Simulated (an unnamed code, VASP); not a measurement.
# As: VASP beside the unnamed code, part 2 of 2

Aim: how closely do two programs agree when they are given the same cell, functional and k mesh? The cell is taken from a series of runs on this material, whose earlier steps may have relaxed, scaled, displaced or heated it; both programs get it as it stands.

VASP 6.6.1 and the unnamed code.

So far: Starting point; VASP: zone-centre phonons, PBE, pair 1; the unnamed code: zone-centre phonons, PBE, pair 1.

## Step 4: Comparison

Known differences besides the potentials themselves: fixed occupations in the unnamed code, narrow Gaussian smearing in VASP; the unnamed code cuts the interaction across the vacuum, VASP repeats the sheet with a dipole correction (LDIPOL); the data sets hold 30 valence electrons in the unnamed code (on its PAW soft_1 files) and 10 in VASP; the cutoff is 420 eV in the unnamed code and 500 eV in VASP. Total energies have different zeros and are not compared.

Both answers:

```csv
quantity,unnamed code,VASP,difference
optical mode 1 (cm⁻¹),232.8,235.4,-1.07 %
optical mode 2 (cm⁻¹),234.9,237.4,-1.02 %
optical mode 3 (cm⁻¹),300.8,304.1,-1.10 %
```

Modes are paired by rising frequency, not by their patterns, so a pair may set unlike modes beside each other; they are those without the splitting of longitudinal modes. Where the cell holds vacuum, a pressure given here is an average over it and none of the material.

## Step 5: VASP: zone-centre phonons, PBE, pair 2

Second derivatives magnify differences that forces hide, and they need a tight electronic threshold.

Input file INCAR:

```
SYSTEM = As
PREC = Accurate
ENCUT = 500
EDIFF = 1E-08
NELM = 120
ISMEAR = 0
SIGMA = 0.01
LREAL = .FALSE.
ALGO = Normal
GGA = PE
NBANDS = 11
LORBIT = 11
LWAVE = .FALSE.
LCHARG = .FALSE.
ISIF = 2
LDIPOL = .TRUE.
IDIPOL = 3
DIPOL = 0.5 0.5 0.376
LVHAR = .TRUE.
IBRION = 8
LASPH = .TRUE.
GGA_COMPAT = .FALSE.
EFERMI = MIDGAP
NELMDL = -8
KPAR = 2
```

Input file POSCAR:

```
As
1.0
    3.6062387400      0.0000000000      0.0000000000
   -1.8031193700      3.1543253045      0.0000000000
    0.0000000000      0.0000000000     26.5800000000
As
2
Direct
    0.3336435290      0.6672870581      0.4022929763
    0.6663564710      0.3327129419      0.3501524714
```

Input file KPOINTS:

```
Automatic mesh
0
Gamma
9 9 1
0 0 0
```

The projector-augmented-wave data sets are As (PBE family, release 64).

Started as:

```console
$ mpirun -np 2 vasp_std
```

Numbers of over 12 decimals in the logs are rounded to 6 here.

Output:

```text
[... set-up lines as in an earlier step ...]
 entering main loop
       N       E                     dE             d eps       ncg     rms          rms(c)
DAV:   1     0.633067267855E+02    0.63307E+02   -0.26868E+03   550   0.556E+02
DAV:   2    -0.266509075066E+01   -0.65972E+02   -0.57780E+02   880   0.909E+01
DAV:   3    -0.928561064815E+01   -0.66205E+01   -0.65955E+01   796   0.402E+01
DAV:   4    -0.938866628673E+01   -0.10306E+00   -0.10301E+00   752   0.556E+00
[...]
DAV:  24    -0.932963998229E+01   -0.42478E-07    0.17740E-10   632   0.463E-05    0.721E-06
DAV:  25    -0.932963999591E+01   -0.13620E-07    0.42960E-10   607   0.237E-05    0.258E-06
DAV:  26    -0.932963999975E+01   -0.38379E-08    0.51854E-10   501   0.105E-05
   1 F= -.93296400E+01 E0= -.93296400E+01  d E =0.000000E+00
 Linear response reoptimize wavefunctions to high precision
DAV:   1    -0.932964000021E+01   -0.45645E-09    0.54315E-10   681   0.324E-06
DAV:   2    -0.932964000019E+01    0.17735E-10    0.54369E-10   431   0.453E-07
 Linear response DOF=           3
 Linear response progress:
[...]
RMM:   9    -0.378467107048E-01   -0.38404E-07   -0.15433E-08  1067   0.549E-05    0.112E-05
RMM:  10    -0.378466867101E-01    0.23995E-07   -0.30334E-09  1056   0.289E-05    0.227E-06
RMM:  11    -0.378466887350E-01   -0.20249E-08   -0.13823E-09  1031   0.627E-06    0.734E-07
 first order change of Fermi-energy   0.12772E+01
 force on displaced ion       1 direction 2 :  -0.000  -7.623  -0.085
 Linear response progress:
  Degree of freedom:   3/  3
       N       E                     dE             d eps       ncg     rms          rms(c)
RMM:   1    -0.627770479817E-01   -0.62777E-01    0.24999E-02  1288   0.938E-01
RMM:   2    -0.614931719350E-01    0.12839E-02   -0.12555E-03  1023   0.209E-01    0.145E-01
RMM:   3    -0.593928740639E-01    0.21003E-02   -0.33651E-03  1009   0.188E-01    0.858E-02
RMM:   4    -0.590174198649E-01    0.37545E-03   -0.19468E-04   984   0.623E-02    0.437E-02
[...]
RMM:  21    -0.591907747561E-01   -0.22333E-07   -0.44168E-08   893   0.207E-06    0.529E-07
RMM:  22    -0.591907979082E-01   -0.23152E-07   -0.65780E-09   906   0.275E-06    0.239E-07
RMM:  23    -0.591907965650E-01    0.13432E-08   -0.97969E-09   806   0.144E-06    0.191E-07
 first order change of Fermi-energy   0.31924E+01
 force on displaced ion       1 direction 3 :   0.000  -0.090 -12.744
 Linear response finished
```

Parts of OUTCAR (step 5):

```text
  Total        0.0053003     -0.2921991      0.1096912      0.0000000      0.0015210      0.0000000
  in kB        0.0280861     -1.5483659      0.5812549      0.0000000      0.0080597      0.0000000
  external PRESSURE =      -0.3130083 kB  Pullay stress =       0.0000000 kB

 POSITION                                       TOTAL-FORCE (eV/Angst)
 -----------------------------------------------------------------------------------
     -0.00000      2.10484     10.69295         0.000000      0.001116      0.080758
      1.80312      1.04948      9.30705        -0.000000     -0.001116     -0.080758
 -----------------------------------------------------------------------------------
    total drift:                                0.000000      0.000000     -0.000000

[... 1 part as in an earlier step ...]

[... 1 further part left out ...]
```

## Step 6: unnamed code: zone-centre phonons, PBE, pair 2

The same cell, functional and mesh now go to the unnamed code, which takes its cutoff from its data sets.

The cell is taken from a series of runs on this material, whose earlier steps may have relaxed, scaled, displaced or heated it; both programs get it as it stands.

Input file input.yaml:

```yaml
crystal:
  lattice:
    - [3.60623874, 0.0, 0.0]
    - [-1.80311937, 3.1543253045, 0.0]
    - [0.0, 0.0, 26.58]
  atoms:
    - { symbol: As, position: [0.333643529, 0.6672870581, 0.4022929763] }
    - { symbol: As, position: [0.666356471, 0.3327129419, 0.3501524714] }
  periodic: [true, true, false]
kpoints:
  mp_grid: { grid: [9, 9, 1] }
hamiltonian:
  xc: pbe
  pseudopotentials: { kind: paw, paw: { folder: soft_1 } }
scf:
  occupations: { method: fixed }
output:
  eigenvalues: true
phonons:
  method: dfpt
```

Started as:

```console
$ dft run input.yaml --threads 4 --pin off --max-ram 16384MiB --backend cpu --events-out ev --progress --plain --runs-dir out
```

Output:

```text
[...]
Crystal: 2 atoms, lattice volume = 302.354 Å³
Basis set: ecut = 420 eV, 5833 PW (Γ), exchange–correlation on 50×50×360 points (8 copies of the dense FFT grid, shifted against one another)
Bands: 19, of which v1, the nominal top of the filled ones, is band 15 counted from 1 (14 counted from 0)
Symmetry: 4 space group operations
[...]
k-point 24: bands = [... 11 lower, -13.6423, -8.6478, -8.4892, -6.1226, -2.3670, -2.2144, -0.6763, 1.5583]
  ° read free of the cell's end (the report's vacuum.weakly_bound_levels)
[...]
ASR residual: 1.157e-4 → 0.000e0 eV/Å²; symmetrization residual: 8.146e-6 eV/Å²
[...]
ASR residual per site (eV/Å²): 1.16e-4 1.16e-4
  Γ frequencies (cm⁻¹): 0.00 0.00 0.00 232.82 234.97 300.79
[...]
[key lines of the parts left out:]
SCF converged after 8 iterations
Free energy (F): -9712.278076 eV
Fermi energy:    -5.386815 eV
```

It took 17 s on 4 threads of Intel Xeon Platinum 8488C (Sapphire Rapids), shared host; peak memory 0.98 GiB.

## Step 7: Comparison

What differs besides the data sets and the points named for the pairs above, as far as they apply: the data sets hold 30 valence electrons in the unnamed code (on its PAW soft_1 files) and 10 in VASP. Total energies have different zeros and are not compared.

Both answers:

```csv
quantity,unnamed code,VASP,difference
optical mode 1 (cm⁻¹),232.8,235.2,-1.02 %
optical mode 2 (cm⁻¹),235.0,237.5,-1.06 %
optical mode 3 (cm⁻¹),300.8,304.2,-1.11 %
```

Modes are paired by rising frequency, not by their patterns, so a pair may set unlike modes beside each other; they are those without the splitting of longitudinal modes. Where the cell holds vacuum, a pressure given here is an average over it and none of the material.

## Step 8: unnamed code: zone-centre phonons, PBE, pair 3

Second derivatives magnify differences that forces hide, and they need a tight electronic threshold.

The cell is taken from a series of runs on this material, whose earlier steps may have relaxed, scaled, displaced or heated it; both programs get it as it stands.

input.yaml, the sections that differ from step 6:

```yaml
crystal:
  lattice:
    - [3.6783635148, 0.0, 0.0]
    - [-1.8391817574, 3.1230943609, 0.0]
    - [0.0, 0.0, 26.58]
  atoms:
    - { symbol: As, position: [0.3326965528, 0.6653931055, 0.4022026452] }
    - { symbol: As, position: [0.6673034472, 0.3346068945, 0.3502428025] }
  periodic: [true, true, false]
# kpoints, hamiltonian, scf, output, phonons: as in step 6
```

Output:

```text
[...]
Crystal: 2 atoms, lattice volume = 305.348 Å³
Basis set: ecut = 420 eV, 5921 PW (Γ), exchange–correlation on 50×50×360 points (8 copies of the dense FFT grid, shifted against one another)
Bands: 19, of which v1, the nominal top of the filled ones, is band 15 counted from 1 (14 counted from 0)
Symmetry: 4 space group operations
[...]
k-point 24: bands = [... 11 lower, -13.6519, -8.6175, -8.4523, -6.1417, -2.3692, -2.1666, -0.5549, 1.5441]
  ° read free of the cell's end (the report's vacuum.weakly_bound_levels)
[...]
ASR residual: 2.079e-4 → 0.000e0 eV/Å²; symmetrization residual: 9.605e-6 eV/Å²
[...]
ASR residual per site (eV/Å²): 1.84e-4 2.08e-4
  Γ frequencies (cm⁻¹): 0.00 0.00 0.00 229.87 234.18 298.91
[...]
[key lines of the parts left out:]
SCF converged after 8 iterations
Free energy (F): -9712.272887 eV
Fermi energy:    -5.405366 eV
```

Run time: 20 s. Hardware: 4 threads of Intel Xeon Platinum 8488C (Sapphire Rapids), shared host; peak memory 0.98 GiB.

## Step 9: VASP: zone-centre phonons, PBE, pair 3

The same cell, functional and mesh now go to VASP, with its own data sets.

INCAR is that of step 5.

Input file POSCAR:

```
As
1.0
    3.6783635148      0.0000000000      0.0000000000
   -1.8391817574      3.1230943609      0.0000000000
    0.0000000000      0.0000000000     26.5800000000
As
2
Direct
    0.3326965528      0.6653931055      0.4022026452
    0.6673034472      0.3346068945      0.3502428025
```

KPOINTS is that of step 5.

Started as:

```console
$ mpirun -np 2 vasp_std
```

Output:

```text
[... set-up lines as in an earlier step ...]
 entering main loop
       N       E                     dE             d eps       ncg     rms          rms(c)
DAV:   1     0.627919706776E+02    0.62792E+02   -0.26854E+03   550   0.556E+02
DAV:   2    -0.274553374419E+01   -0.65538E+02   -0.59034E+02   874   0.904E+01
DAV:   3    -0.931565340517E+01   -0.65701E+01   -0.65604E+01   874   0.402E+01
DAV:   4    -0.938280710485E+01   -0.67154E-01   -0.67139E-01   730   0.464E+00
[...]
DAV:  24    -0.932474397345E+01   -0.52836E-07    0.15623E-11   657   0.526E-05    0.832E-06
DAV:  25    -0.932474399030E+01   -0.16855E-07    0.42968E-10   630   0.267E-05    0.220E-06
DAV:  26    -0.932474399444E+01   -0.41402E-08    0.53781E-10   502   0.104E-05
   1 F= -.93247440E+01 E0= -.93247440E+01  d E =0.000000E+00
 Linear response reoptimize wavefunctions to high precision
DAV:   1    -0.932474399511E+01   -0.66836E-09    0.56143E-10   669   0.421E-06
DAV:   2    -0.932474399509E+01    0.25921E-10    0.55609E-10   449   0.634E-07
 Linear response DOF=           3
 Linear response progress:
[...]
RMM:   9    -0.377438301865E-01   -0.46806E-07   -0.19360E-10  1056   0.593E-05    0.105E-05
RMM:  10    -0.377438116294E-01    0.18557E-07   -0.28780E-10  1059   0.272E-05    0.226E-06
RMM:  11    -0.377438138843E-01   -0.22549E-08   -0.46617E-10  1041   0.569E-06    0.583E-07
 first order change of Fermi-energy  -0.77316E+00
 force on displaced ion       1 direction 2 :  -0.000  -7.715   0.183
 Linear response progress:
  Degree of freedom:   3/  3
       N       E                     dE             d eps       ncg     rms          rms(c)
RMM:   1    -0.624783314483E-01   -0.62478E-01    0.25149E-02  1287   0.938E-01
RMM:   2    -0.612211182722E-01    0.12572E-02   -0.12540E-03  1025   0.211E-01    0.144E-01
RMM:   3    -0.591573171402E-01    0.20638E-02   -0.34749E-03  1010   0.188E-01    0.854E-02
RMM:   4    -0.587689087173E-01    0.38841E-03   -0.17879E-04   986   0.621E-02    0.434E-02
[...]
RMM:  21    -0.589392395076E-01   -0.26908E-07    0.20781E-08   930   0.252E-06    0.638E-07
RMM:  22    -0.589392607990E-01   -0.21291E-07    0.22575E-09   918   0.302E-06    0.277E-07
RMM:  23    -0.589392607897E-01    0.93021E-11    0.76311E-09   846   0.158E-06    0.225E-07
 first order change of Fermi-energy   0.32028E+01
 force on displaced ion       1 direction 3 :  -0.000   0.181 -12.570
 Linear response finished
```

OUTCAR, selected parts (step 9):

```text
  Total       -0.6289441     -0.0671141      0.1066450      0.0000000     -0.0029885      0.0000000
  in kB       -3.3001060     -0.3521513      0.5595724      0.0000000     -0.0156809      0.0000000
  external PRESSURE =      -1.0308950 kB  Pullay stress =       0.0000000 kB

 POSITION                                       TOTAL-FORCE (eV/Angst)
 -----------------------------------------------------------------------------------
      0.00000      2.07809     10.69055        -0.000000     -0.002070      0.078816
      1.83918      1.04501      9.30945         0.000000      0.002070     -0.078816
 -----------------------------------------------------------------------------------
    total drift:                                0.000000     -0.000000     -0.000000

[... 1 part as in an earlier step ...]

[... 1 further part left out ...]
```

## Step 10: Comparison

What differs besides the data sets and the points named for the pairs above, as far as they apply: the data sets hold 30 valence electrons in the unnamed code (on its PAW soft_1 files) and 10 in VASP. Total energies have different zeros and are not compared.

The two programs side by side:

```csv
quantity,unnamed code,VASP,difference
optical mode 1 (cm⁻¹),229.9,232.2,-1.02 %
optical mode 2 (cm⁻¹),234.2,236.6,-1.00 %
optical mode 3 (cm⁻¹),298.9,302.2,-1.07 %
```

Modes are paired by rising frequency, not by their patterns, so a pair may set unlike modes beside each other; they are those without the splitting of longitudinal modes. Where the cell holds vacuum, a pressure given here is an average over it and none of the material.

## Step 11: Summary of results

| Quantity | Value |
| --- | --- |
| r.m.s. difference of the optical zone-centre modes, each program's sorted by frequency (zone-centre phonons, PBE, pair 1) | 2.8 cm⁻¹ |
| difference in optical mode 3 (zone-centre phonons, PBE, pair 1) | -1.1 % |
| r.m.s. difference of the optical zone-centre modes, each program's sorted by frequency (zone-centre phonons, PBE, pair 2) | 2.8 cm⁻¹ |
| difference in optical mode 3 (zone-centre phonons, PBE, pair 2) | -1.1 % |
| r.m.s. difference of the optical zone-centre modes, each program's sorted by frequency (zone-centre phonons, PBE, pair 3) | 2.7 cm⁻¹ |
| difference in optical mode 3 (zone-centre phonons, PBE, pair 3) | -1.1 % |

In words: The r.m.s. difference of the optical zone-centre modes, each program's sorted by frequency is 2.8 cm⁻¹ (zone-centre phonons, PBE, pair 1). The data sets hold unlike numbers of valence electrons (30 in the unnamed code and 10 in VASP), so part of the differences may come from the potentials. Among the rows given in per cent, the largest difference of the zone-centre phonons, PBE, pair 1 pair is in optical mode 3, -1.1 %. Among the rows given in per cent, the largest difference of the zone-centre phonons, PBE, pair 2 pair is in optical mode 3, -1.1 %. Among the rows given in per cent, the largest difference of the zone-centre phonons, PBE, pair 3 pair is in optical mode 3, -1.1 %. 2 further pairs of this series are not shown here. How closely two codes agree says nothing of how well the functional describes the real material.

## A check: the dipole correction in a response run

The input of VASP's phonon run in step 5 combines linear response (IBRION = 8) with the dipole correction (LDIPOL). VASP doesn't warn of that, but in this version the combination can spoil the modes that move atoms along the normal.

The rerun leaves the dipole correction out. Changes to INCAR:

```diff
-LDIPOL = .TRUE.
-IDIPOL = 3
-DIPOL = 0.5 0.5 0.376
-LVHAR = .TRUE.
-KPAR = 2
+KPAR = 4
```

KPAR shares the k points among the ranks. The runs of the test:

| run | LDIPOL |
| --- | --- |
| first run | on |
| rerun | off |
| finite displacements | on |

The modes in cm⁻¹, with imaginary ones negative and each column sorted, so that a row need not be the same vibration throughout:

| no. | first run | rerun | finite displacements | unnamed code, unchanged |
| --- | --- | --- | --- | --- |
| 1 | 0.0 | 0.0 | 0.0 | 0.0 |
| 2 | 0.0 | 0.0 | 0.0 | 0.0 |
| 3 | 0.0 | 0.0 | 0.0 | 0.0 |
| 4 | 235.2 | 235.2 | 235.2 | 232.8 |
| 5 | 237.5 | 237.5 | 237.4 | 235.0 |
| 6 | 304.2 | 304.0 | 304.0 | 300.8 |

Finite displacements (IBRION = 6) are an independent check, and do work with the dipole correction. Row by row, the rerun and that check differ by at most 0.2 cm⁻¹. The first run was on 2 MPI ranks of Intel Xeon Platinum 8488C (Sapphire Rapids), shared host. The new runs used another build of VASP 6.6.1, on 4 MPI ranks of AMD EPYC (Zen 4) in a virtual machine, shared host.

Other runs of this study shared this setting, and were rerun too (modes are numbered from the lowest):

| run | quantity | first | rerun |
| --- | --- | --- | --- |
| PBE phonon run, first cell vector 3.642 Å | mode 4 (cm⁻¹) | 235.4 | 235.4 |
|  | mode 5 (cm⁻¹) | 237.4 | 237.4 |
| PBE phonon run, first cell vector 3.678 Å (step 9) | mode 4 (cm⁻¹) | 232.2 | 232.2 |
|  | mode 5 (cm⁻¹) | 236.6 | 236.6 |

Row by row, the first run and the rerun differ by at most 0.2 cm⁻¹. Row by row, the rerun and the unnamed code differ by at most 3.3 cm⁻¹. The other numbers above are still those of the first settings.

[Lines on the potential files, build, host, timing and source positions are cut from VASP's logs without a mark.]

[Logs are printed without paths, hosts, clocks, repeated set-up lines and the standing remarks that a program may print on its own settings, such as how far it seeks lower states.]

[Hosts, paths, dates, database ids (printed as entryN), source tags and the programs' standing remarks are cut or masked in the printed files.]

[VASP runs that did not converge can be left out without a line of their own.]
